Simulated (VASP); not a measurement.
# MgO (P-6m2) in VASP: a series of runs

Runs on MgO. Level: LDA. Tasks: single point.

Everything below comes from runs of VASP 6.6.1. Logs are shortened: lines on timing, memory, paths and dates and some standing lists are left out, and cuts for length are marked.

**1. The cell of the first run**

Symmetry: P-6m2, No. 187, hexagonal system. Conventional cell: a = 2.850 Å, b = 2.850 Å, c = 2.760 Å, α = 90.00°, β = 90.00°, γ = 120.00°. Within 2.8 Å of Mg (site symmetry -6m2) lie 6 O at 2.15 Å and 2 Mg at 2.76 Å. O (site symmetry -6m2) has 6 Mg at 2.15 Å and 2 O at 2.76 Å within 2.8 Å.

**2. Single point, LDA (strain -0.030 along x and y, +0.030 along z)**

INCAR

```
SYSTEM = MgO
PREC     = Accurate       ! precision mode
ENCUT    = 600            ! plane-wave cutoff, eV
EDIFF    = 1E-6           ! SCF threshold, eV
ISMEAR   = 0              ! smearing method
SIGMA    = 0.05           ! smearing width, eV
LREAL    = .FALSE.        ! projectors in reciprocal space
LASPH    = .TRUE.         ! aspherical terms in the spheres
NELM     = 120            ! most SCF steps
ALGO     = Normal         ! electronic algorithm
ISIF     = 2              ! what is computed and relaxed
LWAVE    = .FALSE.        ! write WAVECAR
LCHARG   = .FALSE.        ! write CHGCAR
GGA      = CA             ! functional
NBANDS   = 15             ! bands
GGA_COMPAT= .FALSE.
```

KPOINTS

```
Automatic mesh
0
G
  9 9 8
  0 0 0
```

POSCAR

```
MgO
1.0
    2.8498802763      0.0000000000      0.0000000000
   -1.4249401382      2.4680687170      0.0000000000
    0.0000000000      0.0000000000      2.7600704000
Mg O
1 1
Direct
    0.0000000000      0.0000000000      0.0000000000
    0.3333333333      0.6666666667      0.5000000000
```

Potentials or basis: VASP PAW LDA potentials, release 64 (Mg_sv, O).

Command:

```bash
$ cat potpaw_LDA.64/Mg_sv/POTCAR potpaw_LDA.64/O/POTCAR > POTCAR
$ mpirun -np 1 vasp_std > vasp.out
```

OUTCAR:

```text
SYSTEM = MgO
   PREC = Accurate
   ENCUT = 600
   EDIFF = 1E-6
   ISMEAR = 0
   LREAL = .FALSE.
   LASPH = .TRUE.
   NELM = 120
   ISIF = 2
   GGA = CA

 ion  position               nearest neighbor table
   1  0.000  0.000  0.000-
   2  0.333  0.667  0.500-

  LATTYP: Found a hexagonal cell.
 ALAT       =     2.8498802763
 C/A-ratio  =     0.9684864389

  Lattice vectors:

 A1 = (   2.8498802763,   0.0000000000,   0.0000000000)
 A2 = (  -1.4249401382,   2.4680687170,   0.0000000000)
 A3 = (   0.0000000000,   0.0000000000,   2.7600704000)

Analysis of symmetry for initial positions (statically):
=====================================================================
 Subroutine PRICEL returns:
 Original cell was already a primitive cell.

 Routine SETGRP: Setting up the symmetry group for a
 hexagonal supercell.

 Subroutine GETGRP returns: Found 12 space group operations
 (whereof 12 operations were pure point group operations)
 out of a pool of 24 trial point group operations.

The static configuration has the point symmetry D_3h.

Analysis of symmetry for dynamics (positions and initial velocities):
=====================================================================
 Subroutine PRICEL returns:
 Original cell was already a primitive cell.

 Routine SETGRP: Setting up the symmetry group for a
 hexagonal supercell.

 Subroutine GETGRP returns: Found 12 space group operations
 (whereof 12 operations were pure point group operations)
 out of a pool of 24 trial point group operations.

The dynamic configuration has the point symmetry D_3h.

 Subroutine INISYM returns: Found 12 space group operations
 (whereof 12 operations are pure point group operations),
 and found     1 'primitive' translations

----------------------------------------------------------------------------------------

                                     Primitive cell

  volume of cell :      19.4135

  direct lattice vectors                    reciprocal lattice vectors
     2.849880276  0.000000000  0.000000000     0.350891933  0.202587552  0.000000000
    -1.424940138  2.468068717  0.000000000     0.000000000  0.405175104  0.000000000
     0.000000000  0.000000000  2.760070400     0.000000000  0.000000000  0.362309599

  length of vectors
     2.849880276  2.849880276  2.760070400     0.405175104  0.405175104  0.362309599

  position of ions in fractional coordinates (direct lattice)
     0.000000000  0.000000000  0.000000000
     0.333333333  0.666666667  0.500000000

  ion indices of the primitive-cell ions
   primitive index   ion index
                 1           1
                 2           2

----------------------------------------------------------------------------------------

 KPOINTS: Automatic mesh

Automatic generation of k-mesh.
 Grid dimensions read from file:
 generate k-points for:    9    9    8

 Generating k-lattice:

  Cartesian coordinates                     Fractional coordinates (reciprocal lattice)
     0.038987993  0.022509728  0.000000000     0.111111111  0.000000000  0.000000000
     0.000000000  0.045019456  0.000000000     0.000000000  0.111111111  0.000000000
     0.000000000  0.000000000  0.045288700     0.000000000  0.000000000  0.125000000

  Length of vectors
     0.045019456  0.045019456  0.045288700

  Shift w.r.t. Gamma in fractional coordinates (k-lattice)
     0.000000000  0.000000000  0.000000000

 Subroutine IBZKPT returns following result:
 ===========================================

 Found     60 irreducible k-points:

 Following reciprocal coordinates:
            Coordinates               Weight
  0.000000  0.000000  0.000000      1.000000
  0.111111  0.000000  0.000000      6.000000
  0.222222 -0.000000  0.000000      6.000000
  0.333333  0.000000  0.000000      6.000000
  0.444444 -0.000000  0.000000      6.000000
  0.111111  0.111111  0.000000      6.000000
[... 16 lines left out ...]
  0.333333  0.222222  0.125000     24.000000
  0.333333  0.333333  0.125000      4.000000
 [... further k-points ...]
   k-points           NKPTS =     60   k-points in BZ     NKDIM =     60   number of bands    NBANDS=     15
   number of dos      NEDOS =    301   number of ions     NIONS =      2
   total plane-waves  NPLWV =  13824
   dimension x,y,z NGX =    24 NGY =   24 NGZ =   24
   dimension x,y,z NGXF=    48 NGYF=   48 NGZF=   48
   ions per type =               1   1
   NGX,Y,Z   is equivalent  to a cutoff of  14.00, 14.00, 14.46 a.u.
   NGXF,Y,Z  is equivalent  to a cutoff of  28.00, 28.00, 28.91 a.u.
 SYSTEM =  MgO
   PREC   = accura    normal or accurate (medium, high low for compatibility)
   ISTART =      0    job   : 0-new  1-cont  2-samecut
   ICHARG =      2    charge: 1-file 2-atom 10-const
   ISPIN  =      1    spin polarized calculation?
   LNONCOLLINEAR =      F non collinear calculations
   LSORBIT =      F    spin-orbit coupling
   LASPH  =      T    aspherical Exc in radial PAW
   ENCUT  =  600.0 eV  44.10 Ry    6.64 a.u.   5.69  5.69  5.51*2*pi/ulx,y,z
   NELM   =    120;   NELMIN=  2; NELMDL= -5     # of ELM steps
   EDIFF  = 0.1E-05   stopping-criterion for ELM
   LREAL  =      F    real-space projection
   EDIFFG = 0.1E-04   stopping-criterion for IOM
   NSW    =      0    number of steps for IOM
   IBRION =     -1    ionic relax: 0-MD 1-quasi-New 2-CG
   NFREE  =      0    steps in history (QN), initial steepest desc. (CG)
   ISIF   =      2    stress and relaxation
   ISYM   =      2    0-nonsym 1-usesym 2-fastsym
   POTIM  = 0.5000    time-step for ionic-motion
   TEBEG  =    0.0;   TEEND  =   0.0 temperature during run
   PSTRESS=    0.0 pullay stress
   NELECT =      16.0000    total number of electrons
   NUPDOWN=      -1.0000    fix difference up-down
   EMIN   =  10.00;   EMAX   =-10.00  energy-range for DOS
   EFERMI =   0.00;   METHOD = LEGACY
   ISMEAR =     0;   SIGMA  =   0.05  broadening in eV -4-tet -1-fermi 0-gaus
   EFERMI_NEDOS =   21; number of points for ismear=-14 and -15
   IALGO  =     38    algorithm
   IMIX   =      4    mixing-type and parameters
     AMIX     =   0.40;   BMIX     =  1.00
     AMIX_MAG =   1.60;   BMIX_MAG =  1.00
  volume/ion in A,a.u.               =       9.71        65.50
  Fermi-wavevector in a.u.,A,eV,Ry     =   1.534900  2.900541 32.054220  2.355919
  Thomas-Fermi vector in A             =   2.641764
   LORBIT       =      0    0 simple, 1 ext, 2 COOP (PROOUT), +10 PAW based schemes
   GGA     = CA    functional components
   LHFCALC =     F    Hartree Fock is set to
   AEXX    =    0.0000 exact exchange contribution
   IVDW    =     0    specifies the selected vdW correction
   LEPSILON=     F    determine dielectric tensor
   LRPA    =     F    only Hartree local field effects (RPA)
 non-spin polarized calculation
 Gauss-broadening in eV      SIGMA  =   0.05
  energy-cutoff  :      600.00
  volume of cell :       19.41
 maximum number of plane-waves:       660
 NGX is ok and might be reduce to    24
   NGX = 11   NGY = 11   NGZ = 11

 number of electron      16.0000007 magnetization

 Free energy of the ion-electron system (eV)
  ---------------------------------------------------
  ext. energy  EPLUGINS =         0.00000000
  ---------------------------------------------------
  free energy    TOTEN  =       -12.45815885 eV

  energy without entropy =      -12.45815885  energy(sigma->0) =      -12.45815885

 E-fermi :   3.5354     XC(G=0): -11.7243

 val. band max:        3.0873144950   @ k =   0.0000   0.0000   0.5000
 cond. band min:       5.9515371384   @ k =   0.0000   0.0000   0.0000
 fundamental gap:      2.8642226434
 Fermi energy:         3.5354370974

 k-point     1 :       0.0000    0.0000    0.0000
  band No.  band energies     occupation
      1     -69.4028      2.00000
      2     -36.8874      2.00000
      3     -36.8874      2.00000
      4     -36.8083      2.00000
      5     -14.3147      2.00000
      6       2.0167      2.00000
      7       2.6777      2.00000
      8       2.6777      2.00000
      9       5.9515      0.00000
     10      14.4727      0.00000
     11      19.3634      0.00000
     12      19.3634      0.00000
     13      22.8452      0.00000
     14      23.5055      0.00000
     15      25.5309      0.00000

 k-point     2 :       0.1111    0.0000    0.0000
  band No.  band energies     occupation
      1     -69.4014      2.00000
      2     -36.8991      2.00000
      3     -36.8900      2.00000
      4     -36.8068      2.00000
      5     -14.1842      2.00000
      6       1.8269      2.00000
      7       2.0687      2.00000
      8       2.5774      2.00000
      9       6.6702      0.00000
     10      14.7294      0.00000
     11      17.8130      0.00000
     12      19.6568      0.00000
     13      22.6032      0.00000
     14      24.5299      0.00000
     15      25.8029      0.00000

 k-point     3 :       0.2222   -0.0000    0.0000
  band No.  band energies     occupation
      1     -69.3981      2.00000
      2     -36.9288      2.00000
      3     -36.8968      2.00000
      4     -36.8031      2.00000
      5     -13.8342      2.00000
      6       0.3013      2.00000
      7       2.2047      2.00000
      8       2.3348      2.00000
      9       7.8941      0.00000
     10      14.7301      0.00000
     11      16.4239      0.00000
     12      20.3150      0.00000
     13      21.9466      0.00000
     14      23.9574      0.00000
     15      26.7836      0.00000
[... 343 lines left out ...]
 k-point    23 :       0.3333    0.2222    0.1250
  band No.  band energies     occupation
      1     -69.3896      2.00000
      2     -36.9694      2.00000
      3     -36.9319      2.00000
      4     -36.8075      2.00000
      5     -12.8638      2.00000
      6      -1.2138      2.00000
      7       0.4915      2.00000
      8       1.9427      2.00000
      9      10.7348      0.00000
     10      14.0361      0.00000
     11      15.7097      0.00000
     12      19.4430      0.00000
     13      20.5135      0.00000
     14      24.4868      0.00000
     15      26.8471      0.00000

 k-point    24 :       0.3333    0.3333    0.1250
  band No.  band energies     occupation
      1     -69.3889      2.00000
      2     -36.9579      2.00000
      3     -36.9504      2.00000
      4     -36.8067      2.00000
      5     -12.7825      2.00000
      6      -0.5874      2.00000
      7      -0.5415      2.00000
      8       1.9911      2.00000
      9      11.1023      0.00000
     10      14.6216      0.00000
     11      14.9352      0.00000
     12      19.9197      0.00000
     13      19.9960      0.00000
     14      25.2772      0.00000
     15      26.2135      0.00000

 [... further k-points ...]
[... 5 lines left out ...]
  --------------------------------------------------------------------------------------
  -------------------------------------------------------------------------------------
  Total        0.5579998      0.5579998     -3.4012619     -0.0000000      0.0000000     -0.0000000
  in kB       46.0511603     46.0511603   -280.7027318     -0.0000000      0.0000000     -0.0000000
  external PRESSURE =     -62.8668037 kB  Pullay stress =       0.0000000 kB

 VOLUME and BASIS-vectors are now :
 -----------------------------------------------------------------------------
  energy-cutoff  :      600.00
  volume of cell :       19.41
      direct lattice vectors                 reciprocal lattice vectors
     2.849880276  0.000000000  0.000000000     0.350891933  0.202587552  0.000000000
    -1.424940138  2.468068717  0.000000000     0.000000000  0.405175104  0.000000000
     0.000000000  0.000000000  2.760070400     0.000000000  0.000000000  0.362309599

 POSITION                                       TOTAL-FORCE (eV/Angst)
 -----------------------------------------------------------------------------------
      0.00000      0.00000      0.00000         0.000000     -0.000000      0.000000
     -0.00000      1.64538      1.38004        -0.000000      0.000000      0.000000
 -----------------------------------------------------------------------------------
    total drift:                                0.000000     -0.000000     -0.000000

  FREE ENERGIE OF THE ION-ELECTRON SYSTEM (eV)
  ---------------------------------------------------
  free  energy   TOTEN  =       -12.4581588525 eV

  energy  without entropy=      -12.4581588525  energy(sigma->0) =      -12.45815885
```

Wall time 25 s (1 thread of AMD EPYC 7R43 (Zen 3), shared host); peak memory 0.1 GiB.

What came out:

```
Free energy            : -12.4582 eV
Pressure               : -6.3 GPa
Band gap on the k mesh : 2.86 eV, indirect (least direct gap 3.27 eV)
```

Stress tensor (GPa, compression positive):
```
  4.61   0.00   0.00
  0.00   4.61   0.00
  0.00   0.00 -28.07
```

Caveat: the cell differs from its parent crystal (strain -0.030 along x and y, +0.030 along z); the cutoff is under 1.25 times the usual one of these potentials, so pressure, stress and relaxed cells hold a basis-set (Pulay) error.

**3. Single point, LDA (strain +0.030 along x and y, +0.000 along z)**

INCAR

```
SYSTEM = MgO
PREC     = Accurate       ! precision mode
ENCUT    = 600            ! plane-wave cutoff, eV
EDIFF    = 1E-6           ! SCF threshold, eV
ISMEAR   = 0              ! smearing method
SIGMA    = 0.05           ! smearing width, eV
LREAL    = .False.        ! projectors in reciprocal space
LASPH    = .True.         ! aspherical terms in the spheres
NELM     = 120            ! most SCF steps
ALGO     = Normal         ! electronic algorithm
ISIF     = 2              ! what is computed and relaxed
LWAVE    = .False.        ! write WAVECAR
LCHARG   = .True.         ! write CHGCAR
GGA      = CA             ! functional
LELF     = .True.         ! ELF
LVHAR    = .True.       
NBANDS   = 15             ! bands
GGA_COMPAT= .False.
```

KPOINTS

```
regular mesh
0
Gamma
  9 9 8
  0 0 0
```

POSCAR

```
MgO
1.0
    3.0261615305      0.0000000000      0.0000000000
   -1.5130807653      2.6207327614      0.0000000000
    0.0000000000      0.0000000000      2.6796800000
Mg O
1 1
Direct
    0.0000000000      0.0000000000      0.0000000000
    0.3333333333      0.6666666667      0.5000000000
```

Potentials or basis: VASP PAW LDA potentials, release 64 (Mg_sv, O).

Command:

```bash
$ cat potpaw_LDA.64/Mg_sv/POTCAR potpaw_LDA.64/O/POTCAR > POTCAR
$ mpirun -np 1 vasp_std > vasp.out
```

Wall time 6.1 s (1 thread of Intel Xeon 6975P-C (Granite Rapids), shared host); peak memory 0.14 GiB.

The run converged. Its results:

```yaml
Free_energy: -12.4114 eV
Pressure: -14.9 GPa
Band_gap_on_the_k_mesh: 2.37 eV, indirect (least direct gap 2.71 eV)
```

Stress tensor (GPa, compression positive):
```
-18.69   0.00   0.00
  0.00 -18.69   0.00
  0.00   0.00  -7.43
```

Levels at points of the mesh, in eV from the valence-band top:
| k point | band 5 | band 6 | band 7 | band 8 | band 9 | band 10 | band 11 | band 12 |
| --- | --- | --- | --- | --- | --- | --- | --- | --- |
| (0.00, 0.00, 0.00) | -17.07 | -0.91 | -0.91 | -0.34 | 2.37 | 11.40 | 14.21 | 14.21 |
| (0.00, 0.00, 0.50) | -15.97 | -5.25 | -0.37 | -0.37 | 7.29 | 8.40 | 16.59 | 16.59 |

Caveat: the cell differs from its parent crystal (strain +0.030 along x and y, +0.000 along z); the cutoff is under 1.25 times the usual one of these potentials, so pressure, stress and relaxed cells hold a basis-set (Pulay) error. A k mesh can miss the band edges.

Checking the settings:

There is a fault in the input of the VASP runs behind these results. With these potentials the plane-wave cutoff is too low for an accurate stress. An incomplete basis shows most in the stress, where it acts as a false pressure (Pulay stress), and so also in a relaxed cell. The usual choice for stresses is about 1.3 times the largest ENMAX.

The runs in the next table were repeated with the change shown and all else as before.

| run | change | quantity | first run | second run |
| --- | --- | --- | --- | --- |
| MgO, LDA, 9×9×8 mesh, Mg_sv, input cell of 9.71 Å³ per atom | ENCUT 600 → 650 | pressure (GPa) | -6.29 | -6.62 |
| MgO, LDA, 9×9×8 mesh, Mg_sv, input cell of 10.63 Å³ per atom | ENCUT 600 → 650 | pressure (GPa) | -14.93 | -15.24 |

As far as this setting goes, the second runs' values are the better ones. The other settings and the input cells are as before, and weren't tested. What the text above works out from the first values needs another look.

All runs used VASP 6.6.1, the later ones in a build with local bug fixes that don't change this comparison. The second runs took 7.8 s to 9 s each on one core of an Intel Xeon, on a shared host.
